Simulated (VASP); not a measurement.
# SiGe4 (P6/mmm) in VASP: notebook

The runs below take SiGe4 through relaxation of cell and atoms, single point, with PBE.

Program: VASP 6.6.1. These are calculated values, not measurements. Logs are shortened: lines on timing, memory, paths and dates and some standing lists are left out, and cuts for length are marked.

## (1) The cell of the first run

Symmetry: P6/mmm, No. 191, hexagonal system. The conventional cell has a = 2.832 Å, b = 2.832 Å, c = 13.296 Å, α = 90.00°, β = 90.00°, γ = 120.00°. Within 3.5 Å of Si (site symmetry 6/mmm) lie 2 Ge at 2.66 Å and 6 Si at 2.83 Å. Ge (site symmetry 6mm) has 1 Si at 2.66 Å and 7 Ge at 2.66 to 2.83 Å within 3.5 Å. Within 3.5 Å of Ge (site symmetry 6mm) lie 8 Ge at 2.66 to 2.83 Å.

## (2) Relaxation of cell and atoms, PBE

File INCAR:

```
SYSTEM = SiGe4
  PREC = Accurate
  ENCUT = 600
  EDIFF = 1E-7
  ISMEAR = 0
  SIGMA = 0.1
  LREAL = .False.
  LASPH = .True.
  NELM = 60
  ALGO = Normal
  ISIF = 3
  LWAVE = .False.
  LCHARG = .False.
  GGA = PE
  IBRION = 2
  NSW = 90
  EDIFFG = -0.04
```

File KPOINTS:

```
Automatic mesh
0
Gamma
  6 6 2
  0 0 0
```

File POSCAR:

```
SiGe4
1.0
    2.8317534200      0.0000000000      0.0000000000
   -1.4158767100      2.4523704000      0.0000000000
    0.0000000000      0.0000000000     13.2959053700
Si Ge
1 4
Direct
    0.0000000000      0.0000000000      0.5000000000
    0.0000000000      0.0000000000      0.7000000000
    0.0000000000      0.0000000000      0.9000000000
    0.0000000000      0.0000000000      0.1000000000
    0.0000000000      0.0000000000      0.3000000000
```

Potentials or basis: VASP PAW PBE potentials, release 64 (Si, Ge_d).

Launch:

```bash
> cat potpaw_PBE.64/Si/POTCAR potpaw_PBE.64/Ge_d/POTCAR > POTCAR
> mpirun -np 1 vasp_std > vasp.out
```

OUTCAR:

```text
SYSTEM = SiGe4
   PREC = Accurate
   ENCUT = 600
   EDIFF = 1E-7
   ISMEAR = 0
   LREAL = .False.
   LASPH = .True.
   NELM = 60
   ISIF = 3
   GGA = PE
   IBRION = 2
   NSW = 90
   EDIFFG = -0.04

 ion  position               nearest neighbor table
   1  0.000  0.000  0.500-   2 2.66   5 2.66
   2  0.000  0.000  0.700-   3 2.66   1 2.66
   3  0.000  0.000  0.900-   2 2.66   4 2.66
   4  0.000  0.000  0.100-   5 2.66   3 2.66
   5  0.000  0.000  0.300-   4 2.66   1 2.66

  LATTYP: Found a hexagonal cell.
 ALAT       =     2.8317534200
 C/A-ratio  =     4.6952906549

  Lattice vectors:

 A1 = (   2.8317534200,   0.0000000000,   0.0000000000)
 A2 = (  -1.4158767100,   2.4523704000,   0.0000000000)
 A3 = (   0.0000000000,   0.0000000000,  13.2959053700)

Analysis of symmetry for initial positions (statically):
=====================================================================
 Subroutine PRICEL returns:
 Original cell was already a primitive cell.

 Routine SETGRP: Setting up the symmetry group for a
 hexagonal supercell.

 Subroutine GETGRP returns: Found 24 space group operations
 (whereof 24 operations were pure point group operations)
 out of a pool of 24 trial point group operations.

The static configuration has the point symmetry D_6h.

Analysis of symmetry for dynamics (positions and initial velocities):
=====================================================================
 Subroutine PRICEL returns:
 Original cell was already a primitive cell.

 Routine SETGRP: Setting up the symmetry group for a
 hexagonal supercell.

 Subroutine GETGRP returns: Found 24 space group operations
 (whereof 24 operations were pure point group operations)
 out of a pool of 24 trial point group operations.

The dynamic configuration has the point symmetry D_6h.

 Subroutine INISYM returns: Found 24 space group operations
 (whereof 24 operations are pure point group operations),
 and found     1 'primitive' translations

----------------------------------------------------------------------------------------

                                     Primitive cell

  volume of cell :      92.3335

  direct lattice vectors                    reciprocal lattice vectors
     2.831753420  0.000000000  0.000000000     0.353138092  0.203884372  0.000000000
    -1.415876710  2.452370400  0.000000000     0.000000000  0.407768745  0.000000000
     0.000000000  0.000000000 13.295905370     0.000000000  0.000000000  0.075211125

  length of vectors
     2.831753420  2.831753421 13.295905370     0.407768745  0.407768745  0.075211125

  position of ions in fractional coordinates (direct lattice)
     0.000000000  0.000000000  0.500000000
     0.000000000  0.000000000  0.700000000
     0.000000000  0.000000000  0.900000000
     0.000000000  0.000000000  0.100000000
     0.000000000  0.000000000  0.300000000

  ion indices of the primitive-cell ions
   primitive index   ion index
                 1           1
                 2           2
                 3           3
                 4           4
                 5           5

----------------------------------------------------------------------------------------

 KPOINTS: Automatic mesh

Automatic generation of k-mesh.
 Grid dimensions read from file:
 generate k-points for:    6    6    2

 Generating k-lattice:

  Cartesian coordinates                     Fractional coordinates (reciprocal lattice)
     0.058856349  0.033980729  0.000000000     0.166666667  0.000000000  0.000000000
     0.000000000  0.067961457  0.000000000     0.000000000  0.166666667  0.000000000
     0.000000000  0.000000000  0.037605562     0.000000000  0.000000000  0.500000000

  Length of vectors
     0.067961458  0.067961457  0.037605562

  Shift w.r.t. Gamma in fractional coordinates (k-lattice)
     0.000000000  0.000000000  0.000000000

 Subroutine IBZKPT returns following result:
 ===========================================

 Found     14 irreducible k-points:

 Following reciprocal coordinates:
            Coordinates               Weight
  0.000000  0.000000  0.000000      1.000000
  0.166667 -0.000000  0.000000      6.000000
  0.333333  0.000000  0.000000      6.000000
  0.500000  0.000000  0.000000      3.000000
  0.166667  0.166667  0.000000      6.000000
  0.333333  0.166667  0.000000     12.000000
  0.333333  0.333333  0.000000      2.000000
  0.000000  0.000000  0.500000      1.000000
  0.166667 -0.000000  0.500000      6.000000
  0.333333  0.000000  0.500000      6.000000
  0.500000  0.000000  0.500000      3.000000
  0.166667  0.166667  0.500000      6.000000
  0.333333  0.166667  0.500000     12.000000
  0.333333  0.333333  0.500000      2.000000
   k-points           NKPTS =     14   k-points in BZ     NKDIM =     14   number of bands    NBANDS=     36
   number of dos      NEDOS =    301   number of ions     NIONS =      5
   total plane-waves  NPLWV =  62208
   dimension x,y,z NGX =    24 NGY =   24 NGZ =  108
   dimension x,y,z NGXF=    48 NGYF=   48 NGZF=  216
   ions per type =               1   4
   NGX,Y,Z   is equivalent  to a cutoff of  14.09, 14.09, 13.50 a.u.
   NGXF,Y,Z  is equivalent  to a cutoff of  28.18, 28.18, 27.01 a.u.
 SYSTEM =  SiGe4
   PREC   = accura    normal or accurate (medium, high low for compatibility)
   ISTART =      0    job   : 0-new  1-cont  2-samecut
   ICHARG =      2    charge: 1-file 2-atom 10-const
   ISPIN  =      1    spin polarized calculation?
   LNONCOLLINEAR =      F non collinear calculations
   LSORBIT =      F    spin-orbit coupling
   LASPH  =      T    aspherical Exc in radial PAW
   ENCUT  =  600.0 eV  44.10 Ry    6.64 a.u.   5.66  5.66 26.56*2*pi/ulx,y,z
   NELM   =     60;   NELMIN=  2; NELMDL= -5     # of ELM steps
   EDIFF  = 0.1E-06   stopping-criterion for ELM
   LREAL  =      F    real-space projection
   EDIFFG = -.4E-01   stopping-criterion for IOM
   NSW    =     90    number of steps for IOM
   IBRION =      2    ionic relax: 0-MD 1-quasi-New 2-CG
   NFREE  =      1    steps in history (QN), initial steepest desc. (CG)
   ISIF   =      3    stress and relaxation
   ISYM   =      2    0-nonsym 1-usesym 2-fastsym
   POTIM  = 0.5000    time-step for ionic-motion
   TEBEG  =    0.0;   TEEND  =   0.0 temperature during run
   PSTRESS=    0.0 pullay stress
   NELECT =      60.0000    total number of electrons
   NUPDOWN=      -1.0000    fix difference up-down
   EMIN   =  10.00;   EMAX   =-10.00  energy-range for DOS
   EFERMI =   0.00;   METHOD = LEGACY
   ISMEAR =     0;   SIGMA  =   0.10  broadening in eV -4-tet -1-fermi 0-gaus
   EFERMI_NEDOS =   21; number of points for ismear=-14 and -15
   IALGO  =     38    algorithm
   IMIX   =      4    mixing-type and parameters
     AMIX     =   0.40;   BMIX     =  1.00
     AMIX_MAG =   1.60;   BMIX_MAG =  1.00
  volume/ion in A,a.u.               =      18.47       124.62
  Fermi-wavevector in a.u.,A,eV,Ry     =   1.417987  2.679606 27.357042  2.010686
  Thomas-Fermi vector in A             =   2.539159
   LORBIT       =      0    0 simple, 1 ext, 2 COOP (PROOUT), +10 PAW based schemes
   GGA     = PE    functional components
   LHFCALC =     F    Hartree Fock is set to
   AEXX    =    0.0000 exact exchange contribution
   IVDW    =     0    specifies the selected vdW correction
   LEPSILON=     F    determine dielectric tensor
   LRPA    =     F    only Hartree local field effects (RPA)
 conjugate gradient relaxation of ions
 non-spin polarized calculation
 Gauss-broadening in eV      SIGMA  =   0.10
  energy-cutoff  :      600.00
  volume of cell :       92.33
 maximum number of plane-waves:      3110
 NGX is ok and might be reduce to    24
   NGX = 11   NGY = 11   NGZ = 53

--------------------------------------- Ionic step        1  -------------------------------------------

 number of electron      60.0000009 magnetization

 Free energy of the ion-electron system (eV)
  ---------------------------------------------------
  ext. energy  EPLUGINS =         0.00000000
  ---------------------------------------------------
  free energy    TOTEN  =       -22.06291145 eV

  energy without entropy =      -22.05683177  energy(sigma->0) =      -22.05987161

------------------------ aborting loop because EDIFF is reached ----------------------------------------

  FORCE on cell =-STRESS in cart. coord.  units (eV):
  Direction    XX          YY          ZZ          XY          YZ          ZX
  --------------------------------------------------------------------------------------
  -------------------------------------------------------------------------------------
  Total       -1.8598536     -1.8598536      6.2121021      0.0000000      0.0000000      0.0000000
  in kB      -32.2723001    -32.2723001    107.7928000      0.0000000      0.0000000      0.0000000
  external PRESSURE =      14.4160666 kB  Pullay stress =       0.0000000 kB
[... 297 lines left out ...]
  energy  without entropy=      -22.2015187361  energy(sigma->0) =      -22.20469837

--------------------------------------- Ionic step        9  -------------------------------------------

 number of electron      59.9999986 magnetization

 Free energy of the ion-electron system (eV)
  ---------------------------------------------------
  ext. energy  EPLUGINS =         0.00000000
  ---------------------------------------------------
  free energy    TOTEN  =       -22.20822855 eV

  energy without entropy =      -22.20190052  energy(sigma->0) =      -22.20506453

 E-fermi :   6.6448     XC(G=0): -11.0142

 val. band max:        6.5864632680   @ k =   0.5000   0.0000   0.0000
 cond. band min:       6.8129810927   @ k =   0.0000   0.0000   0.0000
 fundamental gap:      0.2265178246
 Fermi energy:         6.6447535894

 k-point     1 :       0.0000    0.0000    0.0000
  band No.  band energies     occupation
      1     -17.9990      2.00000
      2     -17.9543      2.00000
      3     -17.9537      2.00000
      4     -17.9537      2.00000
      5     -17.9510      2.00000
      6     -17.9510      2.00000
[... 567 lines left out ...]
  FREE ENERGIE OF THE ION-ELECTRON SYSTEM (eV)
  ---------------------------------------------------
  free  energy   TOTEN  =       -22.2082285451 eV

  energy  without entropy=      -22.2019005196  energy(sigma->0) =      -22.20506453

 reached required accuracy - stopping structural energy minimisation
```

Run time: 2.8 min. Hardware: 1 thread of Intel Xeon 6975P-C (Granite Rapids), shared host; peak memory 0.26 GiB.

What came out:

```yaml
Free_energy: -22.2082 eV
Relaxed_volume: 18.78 Å³/atom
Relaxed_cell: a = 2.806 Å, b = 2.806 Å, c = 13.768 Å, α = 90.00°, β = 90.00°, γ = 120.00°
Space_group_after_relaxing_to_0.1_Å: P6/mmm (No. 191)
Energy_gained_by_relaxing: 29.1 meV/atom
Ionic_steps: 9
Pressure_after_relaxing: 0.0 GPa
Largest_force_after_relaxing: 0.036 eV/Å
```

Forces in eV/Å, atoms in the order of the input:
```
Si   0.000  0.000  0.000
Ge   0.000  0.000  0.014
Ge   0.000  0.000 -0.036
Ge   0.000  0.000  0.036
Ge   0.000  0.000 -0.014
```

The path:
| step | energy change (eV) | largest force (eV/Å) | pressure (GPa) | volume (Å³) |
| --- | --- | --- | --- | --- |
| 1 | 0.0000 | 0.4563 | 1.44 | 92.33 |
| 2 | -0.0846 | 0.2129 | -0.10 | 94.39 |
| 3 | -0.1305 | 0.2599 | 0.23 | 93.61 |
| 4 | -0.1305 | 0.2626 | 0.23 | 93.58 |
| 5 | -0.1365 | 0.1975 | -0.02 | 93.92 |
| 6 | -0.1416 | 0.0806 | -0.62 | 94.70 |
| 7 | -0.1448 | 0.0640 | -0.18 | 94.12 |
| 8 | -0.1450 | 0.0601 | -0.06 | 93.99 |
| 9 | -0.1453 | 0.0361 | 0.00 | 93.88 |

Final structure:
```yaml
crystal:
  lattice:
    - [2.80600, 0.00000, 0.00000]
    - [-1.40300, 2.43007, 0.00000]
    - [0.00000, 0.00000, 13.76785]
  atoms:
    - { symbol: Si, position: [0.00000, 0.00000, 0.50000] }
    - { symbol: Ge, position: [0.00000, 0.00000, 0.69521] }
    - { symbol: Ge, position: [0.00000, 0.00000, 0.89878] }
    - { symbol: Ge, position: [0.00000, 0.00000, 0.10122] }
    - { symbol: Ge, position: [0.00000, 0.00000, 0.30479] }
```

Caveat: the k points lie up to 0.43 Å⁻¹ apart in the final cell; the highest band isn't always empty, so the run may have too few bands.

## (3) Single point, PBE

File INCAR:

```
PREC = Accurate
ENCUT = 520
EDIFF = 1E-6
ISMEAR = 0
SIGMA = 0.1
LREAL = F
LASPH = T
NELM = 100
ALGO = Normal
ISIF = 2
LWAVE = F
LCHARG = F
GGA = PE
NBANDS = 38
```

File KPOINTS:

```
Automatic mesh
0
Gamma
  18 18 4
```

File POSCAR:

```
SiGe4
1.0
    2.8403582212      0.0000000000      0.0000000000
   -1.4201791106      2.4598223754      0.0000000000
    0.0000000000      0.0000000000     13.2367305998
Si Ge
1 4
Direct
    0.0000000000      0.0000000000      0.5000000000
    0.0000000000      0.0000000000      0.6935014514
    0.0000000000      0.0000000000      0.8976862951
    0.0000000000      0.0000000000      0.1023137049
    0.0000000000      0.0000000000      0.3064985486
```

Potentials or basis: VASP PAW PBE potentials, release 64 (Si, Ge_d).

Launch:

```bash
> cat potpaw_PBE.64/Si/POTCAR potpaw_PBE.64/Ge_d/POTCAR > POTCAR
> mpirun -np 1 vasp_std > vasp.out
```

Run time: 3.2 min. Hardware: 1 thread of Intel Xeon 6975P-C (Granite Rapids), shared host; peak memory 0.42 GiB.

The run converged. Its results:

```
Free energy            : -22.0605 eV
Pressure               : 0.2 GPa
Largest force          : 0.004 eV/Å
Band gap on the k mesh : zero (bands 30 and 31 overlap by 9.77 eV)
```

Forces in eV/Å, atoms in the order of the input:
```
Si   0.000  0.000  0.000
Ge   0.000  0.000 -0.004
Ge   0.000  0.000  0.000
Ge   0.000  0.000  0.000
Ge   0.000  0.000  0.004
```

Levels at points of the mesh, in eV from the Fermi level:
| k point | band 28 | band 29 | band 30 | band 31 | band 32 | band 33 |
| --- | --- | --- | --- | --- | --- | --- |
| (0.00, 0.00, 0.00) | 0.84 | 1.03 | 6.97 | 8.16 | 8.16 | 9.05 |
| (0.50, 0.00, 0.00) | -4.41 | -3.12 | -2.83 | -0.45 | -0.08 | 3.82 |
| (0.00, 0.00, 0.50) | -2.08 | 3.98 | 4.67 | 8.20 | 8.20 | 8.74 |
| (0.50, 0.00, 0.50) | -3.94 | -3.47 | -2.41 | -1.92 | 2.26 | 2.41 |

## (4) Single point, PBE

File INCAR:

```
SYSTEM = SiGe4
ALGO = Normal ; EDIFF = 1E-7
ENCUT = 520 ; GGA = PE
ISIF = 2 ; ISMEAR = 0
LASPH = .True. ; LCHARG = .False.
LREAL = .False. ; LWAVE = .False.
NBANDS = 38 ; NELM = 60
PREC = Accurate ; SIGMA = 0.1
```

File KPOINTS:

```
k-points
0
Gamma
  18 18 4
  0 0 0
```

POSCAR is that of step 3.

Launch:

```bash
> cat potpaw_PBE.64/Si/POTCAR potpaw_PBE.64/Ge_d/POTCAR > POTCAR
> mpirun -np 1 vasp_std > vasp.out
```

Wall time 3.9 min (1 thread of Intel Xeon 6975P-C (Granite Rapids), shared host); peak memory 0.42 GiB.

It converged, with:

```
Free energy            : -22.0605 eV
Pressure               : 0.0 GPa
Largest force          : 0.004 eV/Å
Band gap on the k mesh : zero (bands 30 and 31 overlap by 9.77 eV)
```

Forces on the atoms (eV/Å):
```
Si   0.000  0.000  0.000
Ge   0.000  0.000 -0.004
Ge   0.000  0.000  0.000
Ge   0.000  0.000  0.000
Ge   0.000  0.000  0.004
```

Levels at points of the mesh, in eV from the Fermi level:
| k point | band 27 | band 28 | band 29 | band 30 | band 31 | band 32 | band 33 | band 34 |
| --- | --- | --- | --- | --- | --- | --- | --- | --- |
| (0.00, 0.00, 0.00) | -4.57 | 0.84 | 1.03 | 6.97 | 8.16 | 8.16 | 9.05 | 9.05 |
| (0.50, 0.00, 0.00) | -4.89 | -4.41 | -3.12 | -2.83 | -0.45 | -0.08 | 3.82 | 4.08 |
| (0.00, 0.00, 0.50) | -2.15 | -2.08 | 3.98 | 4.67 | 8.20 | 8.20 | 8.74 | 8.74 |
| (0.50, 0.00, 0.50) | -4.07 | -3.94 | -3.47 | -2.41 | -1.92 | 2.26 | 2.41 | 3.13 |

A closer look at the VASP input:

There is a warning in the output of one of the VASP runs behind these results (SiGe4, PBE, 6×6×2 mesh):

```
Your highest band is occupied at some k-points! Unless you are
performing a calculation for an insulator or semiconductor, without
unoccupied bands, you have included TOO FEW BANDS!! Please increase
the parameter NBANDS in file INCAR to ensure that the highest band
is unoccupied at all k-points. It is always recommended to include
a few unoccupied bands to accelerate the convergence of
molecular-dynamics runs (even for insulators or semiconductors),
since the presence of unoccupied bands improves wavefunction
prediction and helps to suppress 'band-crossings'.
```

With 36 bands the highest one wasn't always empty. A run without an empty band can't tell whether further states should be occupied, and if they should, its results are off.

The run was repeated with this line in the INCAR, and nothing else changed:

```
NBANDS = 51
```

The warning no longer appears.

|  | first run | second run |
| --- | --- | --- |
| energy per atom, σ → 0 (eV) | -4.4410 | -4.4410 |
| relaxed volume per atom (Å³) | 18.78 | 18.78 |
| relaxed length of the first cell vector (Å) | 2.806 | 2.806 |
| relaxed length of the third cell vector (Å) | 13.768 | 13.769 |

Here the values hardly move, which could only be known by checking.

Both runs used VASP 6.6.1, the later one in a build with local bug fixes. The second took 7.3 min on one core of an Intel Xeon 6975P-C, on a shared host.
